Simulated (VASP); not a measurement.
# Zr3PdSe4 (P-6m2) in VASP: single point with PBE

Aim: the single point of Zr3PdSe4 with PBE.

Everything below comes from runs of VASP 6.6.1. Logs are shortened: lines on timing, memory, paths and dates and some standing lists are left out, and cuts for length are marked.

## (1) The structure

Symmetry: P-6m2, No. 187, hexagonal system. Conventional cell: a = 7.164 Å, b = 7.164 Å, c = 3.653 Å, α = 90.00°, β = 90.00°, γ = 120.00°. Around Zr (site symmetry mm2) lie 6 Se at 2.72 to 2.85 Å. Pd (site symmetry -6m2) has 6 Se at 2.75 Å as nearest neighbours. Around Se (site symmetry mm2) lie 4 Zr at 2.72 Å and 2 Pd at 2.75 Å. Around Se (site symmetry -6m2) lie 6 Zr at 2.85 Å.

The cell was built by a generator and needn't be a form met in nature.

## (2) Single point, PBE

File INCAR:

```
  ALGO = Fast
  EDIFF = 1E-5
  ENCUT = 520
  GGA = PE
  ISIF = 2
  ISMEAR = 0
  LASPH = True
  LCHARG = False
  LREAL = Auto
  LWAVE = False
  NBANDS = 45
  NELM = 80
  PREC = Normal
  SIGMA = 0.15
```

File KPOINTS:

```
k-points
0
Gamma
  4 4 6
```

File POSCAR:

```
Zr3PdSe4
1.0
    7.1639380000      0.0000000000      0.0000000000
   -3.5819690000      6.2041530000      0.0000000000
    0.0000000000      0.0000000000      3.6531700000
Zr Pd Se
3 1 4
Direct
    0.0193760000      0.5096880000      0.0000000000
    0.4903120000      0.9806240000      0.0000000000
    0.4903120000      0.5096880000      0.0000000000
    0.0000000000      0.0000000000      0.0000000000
    0.1661410000      0.8338590000      0.5000000000
    0.1661410000      0.3322820000      0.5000000000
    0.6666670000      0.3333330000      0.5000000000
    0.6677180000      0.8338590000      0.5000000000
```

Potentials or basis: VASP PAW PBE potentials, release 64 (Zr_sv, Pd, Se).

Launch:

```
> cat potpaw_PBE.64/Zr_sv/POTCAR potpaw_PBE.64/Pd/POTCAR potpaw_PBE.64/Se/POTCAR > POTCAR
> mpirun -np 1 vasp_std > vasp.out
```

OUTCAR:

```text
EDIFF = 1E-5
   ENCUT = 520
   GGA = PE
   ISIF = 2
   ISMEAR = 0
   LASPH = True
   LREAL = Auto
   NELM = 80
   PREC = Normal

 ion  position               nearest neighbor table
   1  0.019  0.510  0.000-   6 2.72   6 2.72   5 2.72   5 2.72   7 2.85   7 2.85   3 3.37   2 3.37
                             4 3.58   4 3.58   3 3.79   2 3.79
   2  0.490  0.981  0.000-   5 2.72   8 2.72   5 2.72   8 2.72   7 2.85   7 2.85   1 3.37   3 3.37
                             4 3.58   4 3.58   3 3.79   1 3.79
   3  0.490  0.510  0.000-   6 2.72   6 2.72   8 2.72   8 2.72   7 2.85   7 2.85   1 3.37   2 3.37
                             4 3.58   4 3.58   1 3.79   2 3.79
   4  0.000  0.000  0.000-   8 2.75   8 2.75   5 2.75   5 2.75   6 2.75   6 2.75   2 3.58   2 3.58
                             3 3.58   1 3.58   1 3.58   3 3.58
   5  0.166  0.834  0.500-   2 2.72   2 2.72   1 2.72   1 2.72   4 2.75   4 2.75
   6  0.166  0.332  0.500-   1 2.72   3 2.72   1 2.72   3 2.72   4 2.75   4 2.75
   7  0.667  0.333  0.500-   1 2.85   1 2.85   2 2.85   2 2.85   3 2.85   3 2.85
   8  0.668  0.834  0.500-   2 2.72   2 2.72   3 2.72   3 2.72   4 2.75   4 2.75

  LATTYP: Found a hexagonal cell.
 ALAT       =     7.1639380000
 C/A-ratio  =     0.5099388074

  Lattice vectors:

 A1 = (   7.1639380000,   0.0000000000,   0.0000000000)
 A2 = (  -3.5819690000,   6.2041530000,   0.0000000000)
 A3 = (   0.0000000000,   0.0000000000,   3.6531700000)

Analysis of symmetry for initial positions (statically):
=====================================================================
 Subroutine PRICEL returns:
 Original cell was already a primitive cell.

 Routine SETGRP: Setting up the symmetry group for a
 hexagonal supercell.

 Subroutine GETGRP returns: Found 12 space group operations
 (whereof 12 operations were pure point group operations)
 out of a pool of 24 trial point group operations.

The static configuration has the point symmetry D_3h.

Analysis of symmetry for dynamics (positions and initial velocities):
=====================================================================
 Subroutine PRICEL returns:
 Original cell was already a primitive cell.

 Routine SETGRP: Setting up the symmetry group for a
 hexagonal supercell.

 Subroutine GETGRP returns: Found 12 space group operations
 (whereof 12 operations were pure point group operations)
 out of a pool of 24 trial point group operations.

The dynamic configuration has the point symmetry D_3h.

 Subroutine INISYM returns: Found 12 space group operations
 (whereof 12 operations are pure point group operations),
 and found     1 'primitive' translations

----------------------------------------------------------------------------------------

                                     Primitive cell

  volume of cell :     162.3694

  direct lattice vectors                    reciprocal lattice vectors
     7.163938000  0.000000000  0.000000000     0.139588031  0.080591178  0.000000000
    -3.581969000  6.204153000  0.000000000     0.000000000  0.161182356  0.000000000
     0.000000000  0.000000000  3.653170000     0.000000000  0.000000000  0.273734866

  length of vectors
     7.163938000  7.163938607  3.653170000     0.161182370  0.161182356  0.273734866

  position of ions in fractional coordinates (direct lattice)
     0.019376000  0.509688000  0.000000000
     0.490312000  0.980624000  0.000000000
     0.490312000  0.509688000  0.000000000
     0.000000000  0.000000000  0.000000000
     0.166141000  0.833859000  0.500000000
     0.166141000  0.332282000  0.500000000
     0.666667000  0.333333000  0.500000000
     0.667718000  0.833859000  0.500000000

  ion indices of the primitive-cell ions
   primitive index   ion index
                 1           1
                 2           2
                 3           3
                 4           4
                 5           5
                 6           6
                 7           7
                 8           8

----------------------------------------------------------------------------------------

 KPOINTS: k-points

Automatic generation of k-mesh.
 Grid dimensions read from file:
 generate k-points for:    4    4    6

 Generating k-lattice:

  Cartesian coordinates                     Fractional coordinates (reciprocal lattice)
     0.034897008  0.020147795  0.000000000     0.250000000 -0.000000000  0.000000000
     0.000000000  0.040295589  0.000000000     0.000000000  0.250000000  0.000000000
     0.000000000  0.000000000  0.045622478     0.000000000  0.000000000  0.166666667

  Length of vectors
     0.040295593  0.040295589  0.045622478

  Shift w.r.t. Gamma in fractional coordinates (k-lattice)
     0.000000000  0.000000000  0.000000000

 Subroutine IBZKPT returns following result:
 ===========================================

 Found     16 irreducible k-points:

 Following reciprocal coordinates:
            Coordinates               Weight
  0.000000  0.000000  0.000000      1.000000
  0.250000 -0.000000  0.000000      6.000000
  0.500000 -0.000000  0.000000      3.000000
  0.250000  0.250000  0.000000      6.000000
  0.000000  0.000000  0.166667      2.000000
  0.250000 -0.000000  0.166667     12.000000
[... 8 lines left out ...]
  0.500000 -0.000000  0.500000      3.000000
  0.250000  0.250000  0.500000      6.000000
   k-points           NKPTS =     16   k-points in BZ     NKDIM =     16   number of bands    NBANDS=     45
   number of dos      NEDOS =    301   number of ions     NIONS =      8
   total plane-waves  NPLWV =  32000
   dimension x,y,z NGX =    40 NGY =   40 NGZ =   20
   dimension x,y,z NGXF=    80 NGYF=   80 NGZF=   40
   ions per type =               3   1   4
   NGX,Y,Z   is equivalent  to a cutoff of   9.28,  9.28,  9.10 a.u.
   NGXF,Y,Z  is equivalent  to a cutoff of  18.56, 18.56, 18.20 a.u.
 SYSTEM =  unknown system
   PREC   = normal    normal or accurate (medium, high low for compatibility)
   ISTART =      0    job   : 0-new  1-cont  2-samecut
   ICHARG =      2    charge: 1-file 2-atom 10-const
   ISPIN  =      1    spin polarized calculation?
   LNONCOLLINEAR =      F non collinear calculations
   LSORBIT =      F    spin-orbit coupling
   LASPH  =      T    aspherical Exc in radial PAW
   ENCUT  =  520.0 eV  38.22 Ry    6.18 a.u.  13.32 13.32  6.79*2*pi/ulx,y,z
   NELM   =     80;   NELMIN=  2; NELMDL= -5     # of ELM steps
   EDIFF  = 0.1E-04   stopping-criterion for ELM
   LREAL  =      T    real-space projection
   EDIFFG = 0.1E-03   stopping-criterion for IOM
   NSW    =      0    number of steps for IOM
   IBRION =     -1    ionic relax: 0-MD 1-quasi-New 2-CG
   NFREE  =      0    steps in history (QN), initial steepest desc. (CG)
   ISIF   =      2    stress and relaxation
   ISYM   =      2    0-nonsym 1-usesym 2-fastsym
   POTIM  = 0.5000    time-step for ionic-motion
   TEBEG  =    0.0;   TEEND  =   0.0 temperature during run
   PSTRESS=    0.0 pullay stress
   NELECT =      70.0000    total number of electrons
   NUPDOWN=      -1.0000    fix difference up-down
   EMIN   =  10.00;   EMAX   =-10.00  energy-range for DOS
   EFERMI =   0.00;   METHOD = LEGACY
   ISMEAR =     0;   SIGMA  =   0.15  broadening in eV -4-tet -1-fermi 0-gaus
   EFERMI_NEDOS =   21; number of points for ismear=-14 and -15
   IALGO  =     68    algorithm
   IMIX   =      4    mixing-type and parameters
     AMIX     =   0.40;   BMIX     =  1.00
     AMIX_MAG =   1.60;   BMIX_MAG =  1.00
  volume/ion in A,a.u.               =      20.30       136.97
  Fermi-wavevector in a.u.,A,eV,Ry     =   1.236724  2.337069 20.809923  1.529486
  Thomas-Fermi vector in A             =   2.371321
   LORBIT       =      0    0 simple, 1 ext, 2 COOP (PROOUT), +10 PAW based schemes
   GGA     = PE    functional components
   LHFCALC =     F    Hartree Fock is set to
   AEXX    =    0.0000 exact exchange contribution
   IVDW    =     0    specifies the selected vdW correction
   LEPSILON=     F    determine dielectric tensor
   LRPA    =     F    only Hartree local field effects (RPA)
 non-spin polarized calculation
 RMM-DIIS sequential band-by-band and
 Gauss-broadening in eV      SIGMA  =   0.15
  energy-cutoff  :      520.00
  volume of cell :      162.37
 maximum number of plane-waves:      4390
   NGX = 27   NGY = 27   NGZ = 13

 number of electron      70.0000029 magnetization

 Free energy of the ion-electron system (eV)
  ---------------------------------------------------
  ext. energy  EPLUGINS =         0.00000000
  ---------------------------------------------------
  free energy    TOTEN  =       -53.23341973 eV

  energy without entropy =      -53.16823769  energy(sigma->0) =      -53.20082871

 E-fermi :   8.2481     XC(G=0): -10.9841

 val. band max:        8.2118412036   @ k =   0.5000  -0.0000   0.5000
 cond. band min:       8.2485573558   @ k =   0.5000  -0.0000   0.1667
 fundamental gap:      0.0367161523
 Fermi energy:         8.2481322368

 k-point     1 :       0.0000    0.0000    0.0000
  band No.  band energies     occupation
      1     -41.4568      2.00000
      2     -41.4332      2.00000
      3     -41.4331      2.00000
      4     -19.6580      2.00000
      5     -19.6579      2.00000
      6     -19.5707      2.00000
[... 37 lines left out ...]
     44      11.0255      0.00000
     45      11.4970      0.00000

 k-point     2 :       0.2500   -0.0000    0.0000
  band No.  band energies     occupation
      1     -41.4551      2.00000
      2     -41.4349      2.00000
      3     -41.4331      2.00000
      4     -19.6561      2.00000
      5     -19.6450      2.00000
      6     -19.5426      2.00000
[... 37 lines left out ...]
     44      10.7931      0.00000
     45      11.2656      0.00000

 k-point     3 :       0.5000   -0.0000    0.0000
  band No.  band energies     occupation
      1     -41.4530      2.00000
      2     -41.4370      2.00000
      3     -41.4331      2.00000
      4     -19.6549      2.00000
      5     -19.6293      2.00000
      6     -19.5301      2.00000
[... 613 lines left out ...]
     44      11.2623      0.00000
     45      11.8518      0.00000

 k-point    16 :       0.2500    0.2500    0.5000
  band No.  band energies     occupation
      1     -41.4423      2.00000
      2     -41.4267      2.00000
      3     -41.4230      2.00000
      4     -19.6996      2.00000
      5     -19.6581      2.00000
      6     -19.6416      2.00000
[... 37 lines left out ...]
     44      11.2671      0.00000
     45      11.5558      0.00000

------------------------ aborting loop because EDIFF is reached ----------------------------------------

  FORCE on cell =-STRESS in cart. coord.  units (eV):
  Direction    XX          YY          ZZ          XY          YZ          ZX
  --------------------------------------------------------------------------------------
  -------------------------------------------------------------------------------------
  Total        0.1473348      0.1473348     -0.2420584      0.0000000     -0.0000000     -0.0000000
  in kB        1.4538236      1.4538239     -2.3885071      0.0000000     -0.0000000     -0.0000000
  external PRESSURE =       0.1730468 kB  Pullay stress =       0.0000000 kB

 VOLUME and BASIS-vectors are now :
 -----------------------------------------------------------------------------
  energy-cutoff  :      520.00
  volume of cell :      162.37
      direct lattice vectors                 reciprocal lattice vectors
     7.163938000  0.000000000  0.000000000     0.139588031  0.080591178  0.000000000
    -3.581969000  6.204153000  0.000000000     0.000000000  0.161182356  0.000000000
     0.000000000  0.000000000  3.653170000     0.000000000  0.000000000  0.273734866

 POSITION                                       TOTAL-FORCE (eV/Angst)
 -----------------------------------------------------------------------------------
     -1.68688      3.16218      0.00000        -0.020912     -0.012073      0.000000
      0.00000      6.08394      0.00000        -0.000000      0.024147     -0.000000
      1.68688      3.16218      0.00000         0.020912     -0.012073      0.000000
      0.00000      0.00000      0.00000        -0.000000      0.000000      0.000000
     -1.79663      5.17339      1.82658         0.016971     -0.009798      0.000000
      0.00000      2.06153      1.82658        -0.000000      0.019597      0.000000
      3.58197      2.06805      1.82658        -0.000000      0.000000      0.000000
      1.79663      5.17339      1.82658        -0.016971     -0.009798      0.000000
 -----------------------------------------------------------------------------------
    total drift:                               -0.001114      0.000651      0.000000

  FREE ENERGIE OF THE ION-ELECTRON SYSTEM (eV)
  ---------------------------------------------------
  free  energy   TOTEN  =       -53.2334197318 eV

  energy  without entropy=      -53.1682376895  energy(sigma->0) =      -53.20082871
```

It took 100 s on 1 thread of AMD EPYC 7R13 (Zen 3), shared host; peak memory 0.19 GiB.

Results:

* Free energy: -53.2334 eV
* Pressure: 0.0 GPa
* Largest force: 0.024 eV/Å
* Band gap on the k mesh: none (metal or under the smearing width)

Forces on the atoms (eV/Å):
```
Zr  -0.021 -0.012  0.000
Zr   0.000  0.024  0.000
Zr   0.021 -0.012  0.000
Pd   0.000  0.000  0.000
Se   0.017 -0.010  0.000
Se   0.000  0.020  0.000
Se   0.000  0.000  0.000
Se  -0.017 -0.010  0.000
```

Stress tensor (GPa, compression positive):
```
 0.15  0.00  0.00
 0.00  0.15  0.00
 0.00  0.00 -0.24
```

The «fundamental gap» in VASP's log is the distance between the sampled levels on either side of the Fermi energy, which even a metal has on a finite mesh.

A second look at the settings:

There is a warning in the output of the VASP run above:

```
You have a (more or less) 'small supercell' and for smaller cells
it is recommended to use the reciprocal-space projection scheme!
The real-space optimization is not efficient for small cells and it
is also less accurate ...
Therefore, set LREAL=.FALSE. in the INCAR file.
```

LREAL = Auto evaluates the projectors on a real-space grid. That approximation is meant to save time in large cells, and LREAL = .FALSE. avoids its error.

The run was repeated with this line in the INCAR, and nothing else changed:

```
LREAL = .FALSE.
```

The warning no longer appears.

|  | first run | second run |
| --- | --- | --- |
| energy per atom, σ → 0 (eV) | -6.6501 | -6.6496 |
| pressure (GPa) | 0.02 | 0.06 |
| largest force on an atom (eV/Å) | 0.024 | 0.019 |

Here the changes are small in absolute terms, which could only be known by checking.

Both runs used VASP 6.6.1, the later one in a build with local bug fixes. The second took 111 s on one core of an Intel Xeon Platinum 8259CL, on a shared host.
